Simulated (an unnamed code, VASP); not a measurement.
**Two plane-wave programs on KEu3**

The input INCAR:

```
PREC = Accurate ; ENCUT = 520
EDIFF = 1E-6 ; ISMEAR = -1
SIGMA = 0.05 ; LREAL = False
LASPH = True ; NELM = 150
ALGO = Normal ; ISIF = 2
LWAVE = False ; LCHARG = False
ISPIN = 2 ; MAGMOM = 7 7 7 0
LORBIT = 11 ; LMAXMIX = 6
GGA = PE ; NBANDS = 42
```

Contents of KPOINTS:

```
Automatic mesh
0
Gamma
  5 5 5
```

Contents of POSCAR:

```
KEu3
1.0
    0.0000000000      4.7266530534      4.7266530534
    4.7266530534      0.0000000000      4.7266530534
    4.7266530534      4.7266530534      0.0000000000
Eu K
3 1
Direct
    0.5000000000      0.5000000000      0.5000000000
    0.7500000000      0.7500000000      0.7500000000
    0.2500000000      0.2500000000      0.2500000000
    0.0000000000      0.0000000000      0.0000000000
```

Contents of input.yaml:

```yaml
crystal:
  lattice:
    - [0.0, 4.7266530534, 4.7266530534]
    - [4.7266530534, 0.0, 4.7266530534]
    - [4.7266530534, 4.7266530534, 0.0]
  atoms:
    - { symbol: Eu, position: [0.5, 0.5, 0.5], spin: 7.0 }
    - { symbol: Eu, position: [0.75, 0.75, 0.75], spin: 7.0 }
    - { symbol: Eu, position: [0.25, 0.25, 0.25], spin: 7.0 }
    - { symbol: K, position: [0.0, 0.0, 0.0] }
hamiltonian:
  xc: pbe
  pseudopotentials: { kind: paw }
magnetization:
  spin_polarized: true
kpoints:
  mp_grid: { grid: [5, 5, 5] }
scf:
  occupations: { method: fermi_dirac, width: 0.05 }
output:
  forces: true
  stress: true
  eigenvalues: true
```

Alike in both runs: task single point; functional PBE; k mesh 5 × 5 × 5; occupations fermi-dirac, width 0.05 eV; collinear spin.

|  | VASP | unnamed code |
| --- | --- | --- |
| version | VASP 6.6.1 | unnamed code |
| potentials or method | VASP PAW PBE potentials, release 64 (Eu, K_sv) | unnamed-code PAW |
| plane-wave cutoff (eV) | 520 | 420 |
| valence electrons in the cell | 60 | 60 |

```csv
,VASP,unnamed code,unnamed code less VASP
gap on the k mesh at the Fermi level (eV),none,none,-
pressure (GPa),-0.8,-0.6,+0.18
net moment per atom (μB),5.59,5.60,+0.005
size of the moment on the site where the two differ most (μB),6.74,7.17,+0.427
```

Site moments also hang on the region over which each program counts them. A gap of «none» marks a metal or a gap that the smearing closes.

Neither program's run includes spin-orbit coupling. Noted on VASP's run: too few bands were computed for a metal, which may touch its energy and stress.

Time and hardware:

|  | VASP | unnamed code |
| --- | --- | --- |
| wall time | not given | 9.2 s |
| run on | 1 core | 2 threads |
| processor | Intel Xeon Platinum 8488C (Sapphire Rapids) | Intel Xeon 6975P-C (Granite Rapids) |
| launch command | `mpirun -np 1 vasp_std > vasp.out` | `dft run input.yaml --threads 2 --pin off --max-ram 5120MiB --backend cpu --events-out ev --progress --plain --runs-dir out` |

Each run was timed once on a shared host, so it is rough. A time includes anything else that the run computed. The unnamed code was a development build. These times show the scale of the cost.

Checking the settings:

There is a warning in the output of the VASP run above:

```
Your highest band is occupied at some k-points! Unless you are
performing a calculation for an insulator or semiconductor, without
unoccupied bands, you have included TOO FEW BANDS!! Please increase
the parameter NBANDS in file INCAR to ensure that the highest band
is unoccupied at all k-points. It is always recommended to include
a few unoccupied bands to accelerate the convergence of
molecular-dynamics runs (even for insulators or semiconductors),
since the presence of unoccupied bands improves wavefunction
prediction and helps to suppress 'band-crossings'.
```

With 42 bands the highest one wasn't always empty. A run without an empty band can't tell whether further states should be occupied, and if they should, its results are off.

So the calculation was run again with this line in the INCAR, and nothing else changed:

```
NBANDS = 59
```

The warning no longer appears.

|  | first run | second run |
| --- | --- | --- |
| size of the cell's net moment (μB) | 22.36 | 22.37 |

Here the values hardly move, which could only be known by checking.

Both runs used VASP 6.6.1, the later one in a build with local bug fixes.
